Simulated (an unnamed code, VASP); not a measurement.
# In2SeS (In2SSe monolayer) in two plane-wave programs, part 2 of 2

One calculation is typed for both programs; each brings its own data sets. How far apart do they land? The structure shown is the start of the unnamed-code relaxation below; VASP solves that cell, so the two are compared at the walk's first step.

VASP 6.6.1 and the unnamed code.

So far: The structure; the unnamed code: relaxation, r2SCAN with D4.

### 3. VASP: single point, r2SCAN with D4, start cell

Level of this step: r2SCAN with D4; plane waves and PAW (Se, In_d, S) (VASP).

The same cell, functional, mesh and smearing now go to VASP, with its own data sets.

Lines of VASP's logs that name or quote its potential files are left out.

INCAR reads:

```
SYSTEM = In2SeS
PREC = Accurate
ENCUT = 440
EDIFF = 1E-06
NELM = 300
ISMEAR = -1
SIGMA = 0.05
LREAL = .FALSE.
ALGO = Normal
METAGGA = R2SCAN
IVDW = 13
VDW_S6 = 1
VDW_S8 = 0.6018749
VDW_A1 = 0.51559235
VDW_A2 = 5.77342911
LASPH = .TRUE.
NBANDS = 25
LORBIT = 11
LWAVE = .FALSE.
LCHARG = .FALSE.
ISIF = 2
LDIPOL = .TRUE.
IDIPOL = 3
DIPOL = 0.5 0.5 0.502
LVHAR = .TRUE.
GGA_COMPAT = .FALSE.
EFERMI = MIDGAP
NELMDL = -8
LMIXTAU = .TRUE.
KPAR = 2
AMIX = 0.1
BMIX = 1E-04
```

POSCAR reads:

```
In2SeS
1.0
    4.0170000000      0.0000000000      0.0000000000
   -2.0085000000      3.4788240000      0.0000000000
    0.0000000000      0.0000000000     41.1554840000
Se In S
1 2 1
Direct
    0.3333333333      0.6666666667      0.4385806761
    0.0000000000      0.0000000000      0.4697328550
    0.0000000000      0.0000000000      0.5387394545
    0.3333333333      0.6666666667      0.5614193239
```

KPOINTS reads:

```
Automatic mesh
0
Gamma
12 12 1
0 0 0
```

PAW data sets: Se, In_d and S (PBE family, release 64).

On the command line:

```bash
$ mpirun -np 2 vasp_std
```

Numbers of over 12 decimals in the logs are rounded to 6 here.

The log of the run:

```text
[banner, memory and clock lines left out]
running    2 mpi-ranks, on    1 nodes
 distrk:  each k-point on    1 cores,    2 groups
 distr:  one band on    1 cores,    1 groups

 POSCAR found type information on POSCAR SeInS
 POSCAR found :  3 types and       4 ions
|                                                                             |
|               ----> ADVICE to this user running VASP <----                  |
|                                                                             |
|     You enforced a specific xc type in the INCAR file but a different       |
|     [... a line on the potential file left out ...]
|     I HOPE YOU KNOW WHAT YOU ARE DOING!                                     |
|                                                                             |

 LDA part: xc-table for (None), standard interpolation
 POSCAR, INCAR and KPOINTS ok, starting setup
 FFT: planning ... GRIDC
 FFT: planning ... GRID_SOFT
 FFT: planning ... GRID
 WAVECAR not read
 entering main loop
       N       E                     dE             d eps       ncg     rms          rms(c)
DAV:   1     0.204583698572E+03    0.20458E+03   -0.13735E+04  1214   0.980E+02
DAV:   2    -0.463125394842E+02   -0.25090E+03   -0.24797E+03  1163   0.274E+02
DAV:   3    -0.770909923616E+02   -0.30778E+02   -0.30612E+02  1296   0.113E+02
DAV:   4    -0.777648325784E+02   -0.67384E+00   -0.67298E+00  1199   0.224E+01
DAV:   5    -0.777912784427E+02   -0.26446E-01   -0.26443E-01  1627   0.369E+00
DAV:   6    -0.777916065179E+02   -0.32808E-03   -0.32807E-03  1395   0.365E-01
DAV:   7    -0.777916253192E+02   -0.18801E-04   -0.18801E-04  1596   0.791E-02
DAV:   8    -0.777916259327E+02   -0.61350E-06   -0.61293E-06  1259   0.148E-02    0.987E+00
DAV:   9    -0.718584998039E+02    0.59331E+01   -0.85900E-01  1170   0.183E+01    0.871E+00
DAV:  10    -0.682986516835E+02    0.35598E+01   -0.38699E+00  1278   0.396E+01    0.470E+00
DAV:  11    -0.689636123398E+02   -0.66496E+00   -0.12028E+00  1201   0.742E+00    0.395E+00
DAV:  12    -0.696749703365E+02   -0.71136E+00   -0.21638E-01  1210   0.504E+00    0.342E+00
DAV:  13    -0.700889945197E+02   -0.41402E+00   -0.25297E-01  1352   0.777E+00    0.213E+00
DAV:  14    -0.700415269633E+02    0.47468E-01   -0.16528E-01  1292   0.386E+00    0.113E+00
[...]
DAV:  21    -0.700614149289E+02    0.70057E-04   -0.14615E-04  1364   0.668E-02    0.397E-01
DAV:  22    -0.700614787110E+02   -0.63782E-04   -0.19239E-05  1298   0.530E-02    0.410E-01
DAV:  23    -0.700615267019E+02   -0.47991E-04   -0.61302E-05  1086   0.596E-02    0.413E-01
DAV:  24    -0.700610968484E+02    0.42985E-03   -0.11941E-03  1141   0.258E-01    0.362E-01
DAV:  25    -0.700611055166E+02   -0.86682E-05   -0.25903E-04  1419   0.100E-01    0.297E-01
DAV:  26    -0.700611054752E+02    0.41357E-07   -0.56411E-05  1184   0.479E-02    0.192E-01
DAV:  27    -0.700611005558E+02    0.49194E-05   -0.34062E-05  1159   0.539E-02    0.105E-01
DAV:  28    -0.700611003179E+02    0.23791E-06   -0.48718E-06  1214   0.163E-02
   1 F= -.70358334E+02 E0= -.70358334E+02  d E =-.297958E-07
```

From OUTCAR (step 3):

```text
ion  position               nearest neighbor table
   1  0.333  0.667  0.439-   2 2.65   2 2.65   2 2.65
   2  0.000  0.000  0.470-   1 2.65   1 2.65   1 2.65   3 2.84
   3  0.000  0.000  0.539-   4 2.50   4 2.50   4 2.50   2 2.84
   4  0.333  0.667  0.561-   3 2.50   3 2.50   3 2.50

  LATTYP: Found a hexagonal cell.
 ALAT       =     4.0170000000
 C/A-ratio  =    10.2453283545

 Subroutine GETGRP returns: Found  6 space group operations
 (whereof  6 operations were pure point group operations)

The static configuration has the point symmetry C_3v.

 Found     19 irreducible k-points:

   k-points           NKPTS =     19   k-points in BZ     NKDIM =     19   number of bands    NBANDS=     25

   dimension x,y,z NGX =    28 NGY =   28 NGZ =  288
   dimension x,y,z NGXF=    56 NGYF=   56 NGZF=  576

   ENCUT  =  440.0 eV  32.34 Ry    5.69 a.u.   6.87  6.87 70.39*2*pi/ulx,y,z

   NELECT =      38.0000    total number of electrons

 k-points in reciprocal lattice and weights: Automatic mesh
   0.00000000  0.00000000  0.00000000       0.007
   0.08333333  0.00000000  0.00000000       0.042
   0.16666667  0.00000000  0.00000000       0.042
   0.25000000  0.00000000  0.00000000       0.042
   0.33333333 -0.00000000  0.00000000       0.042
   0.41666667  0.00000000  0.00000000       0.042
   0.50000000  0.00000000  0.00000000       0.021
   0.08333333  0.08333333  0.00000000       0.042
   0.16666667  0.08333333  0.00000000       0.083
[...]
0.33333333  0.25000000  0.00000000       0.083
   0.33333333  0.33333333  0.00000000       0.014

 dipolmoment           0.000000      0.000000     -0.027686 electrons x Angstroem

 average (electrostatic) potential at core
       1 -65.7475       2-110.0818       3-110.5192       4 -98.1802

 E-fermi :  -3.3616

 k-point     1 :       0.0000    0.0000    0.0000
  band No.  band energies     occupation
    ...
     15      -6.0001      2.00000
     16      -6.0001      2.00000
     17      -4.6736      2.00000
     18      -4.6736      2.00000
     19      -4.3492      2.00000
     20      -2.6839      0.00000
     21      -1.0377      0.00000
     22       0.9396      0.00000
     23       0.9396      0.00000
     24       1.6497      0.00000
    ...

 k-point     2 :       0.0833    0.0000    0.0000
  band No.  band energies     occupation
    ...
     15      -6.3292      2.00000
     16      -6.0798      2.00000
     17      -5.0720      2.00000
     18      -4.7571      2.00000
     19      -4.2604      2.00000
     20      -2.3494      0.00000
     21      -0.7042      0.00000
     22       0.6052      0.00000
     23       1.0535      0.00000
     24       1.7308      0.00000
    ...

 k-point     3 :       0.1667    0.0000    0.0000
  band No.  band energies     occupation
    ...
     15      -6.7781      2.00000
     16      -6.2856      2.00000
     17      -5.7714      2.00000
     18      -4.9710      2.00000
     19      -4.1961      2.00000
     20      -1.7527      0.00000
     21      -0.4575      0.00000
     22       0.4222      0.00000
     23       1.3129      0.00000
     24       1.4243      0.00000
    ...

  DFT-D4 for vdW energy calculation

  Edisp (eV):   -0.29723

  Total       0.07867     0.07867     0.23039    -0.00000     0.00000     0.00000
  in kB       0.21916     0.21916     0.64182    -0.00000     0.00000     0.00000
  external pressure =        0.36 kB  Pullay stress =        0.00 kB

  energy-cutoff  :      440.00
  volume of cell :      575.12
      direct lattice vectors                 reciprocal lattice vectors
     4.017000000  0.000000000  0.000000000     0.248941997  0.143726731  0.000000000
    -2.008500000  3.478824000  0.000000000     0.000000000  0.287453461  0.000000000
     0.000000000  0.000000000 41.155484000     0.000000000  0.000000000  0.024298098

 POSITION                                       TOTAL-FORCE (eV/Angst)
 -----------------------------------------------------------------------------------
     -0.00000      2.31922     18.05000        -0.000000      0.000000      0.092487
      0.00000      0.00000     19.33208         0.000000      0.000000      0.113252
      0.00000      0.00000     22.17208        -0.000000     -0.000000     -1.095482
     -0.00000      2.31922     23.10548         0.000000      0.000000      0.889742
 -----------------------------------------------------------------------------------
    total drift:                               -0.000001      0.000000     -0.003409

  FREE ENERGIE OF THE ION-ELECTRON SYSTEM (eV)
  ---------------------------------------------------
  free  energy   TOTEN  =       -70.3583338974 eV

  energy  without entropy=      -70.3583338676  energy(sigma->0) =      -70.35833388

 vacuum level on the upper side and lower side of the slab         1.704         2.064

 total charge
# of ion       s       p       d       tot
------------------------------------------
    1        1.465   2.389   0.022   3.876
    2        0.849   0.689   9.884  11.422
    3        0.828   0.703   9.906  11.437
    4        1.326   2.415   0.000   3.741
--------------------------------------------------
tot          4.468   6.196  19.811  30.475

[... 3 further parts left out ...]
```

The PAW data sets were made with PBE, which is usual practice but a small mismatch for other functionals.

### 4. Side by side

Known differences besides the potentials themselves: VASP keeps PBE cores, the unnamed code makes them for the functional; the unnamed code cuts the interaction across the vacuum, VASP repeats the sheet with a dipole correction; the data sets hold 48 valence electrons in the unnamed code (on its default PAW (the set named soft_2) files) and 38 in VASP; the cutoff is 500 eV in the unnamed code and 440 eV in VASP. Total energies have different zeros and are not compared.

Forces (eV/Å; atoms numbered as in POSCAR):

```csv
atom,"unnamed code x, y, z","VASP x, y, z"
Se1,"0.000, 0.000, 0.095","0.000, 0.000, 0.092"
In2,"0.000, 0.000, 0.096","0.000, 0.000, 0.113"
In3,"0.000, 0.000, -1.067","0.000, 0.000, -1.095"
S4,"0.000, 0.000, 0.876","0.000, 0.000, 0.890"
```

The forces differ by 10 meV/Å r.m.s., which is 2.6 % of the r.m.s. force of 0.410 eV/Å (both taken over all components). VASP's last cycles still show a density residual of 1e-02, so its state may not be settled. With vacuum in the cell, a pressure given here is an average over mostly empty space and none of the material.

### 5. What came out

```json
{"r.m.s. force difference (single point, r2SCAN with D4, start cell)": "2.6 % of the r.m.s. force"}
```

What this shows: The r.m.s. force difference is 2.6 % of the r.m.s. force (single point, r2SCAN with D4, start cell), within the 3 % picked in this series as the mark of a large difference. The data sets hold unlike numbers of valence electrons (48 in the unnamed code and 38 in VASP), so part of the differences comes from the potentials. VASP runs on this material, other cells of it included, that failed, at least at their first try: single point, r2SCAN (not converged). 1 further run of this series is not shown here. How closely two codes agree says nothing of how well the functional describes the real material.

[Lines on the potential files, build, host, timing and source positions are cut from VASP's logs without a mark.]

[Logs are printed without paths, hosts, clocks, repeated set-up lines and the standing remarks that a program may print on its own settings, such as how far it seeks lower states.]

[Hosts, paths, dates, database ids (printed as entryN), source tags and the programs' standing remarks are cut or masked in the printed files.]
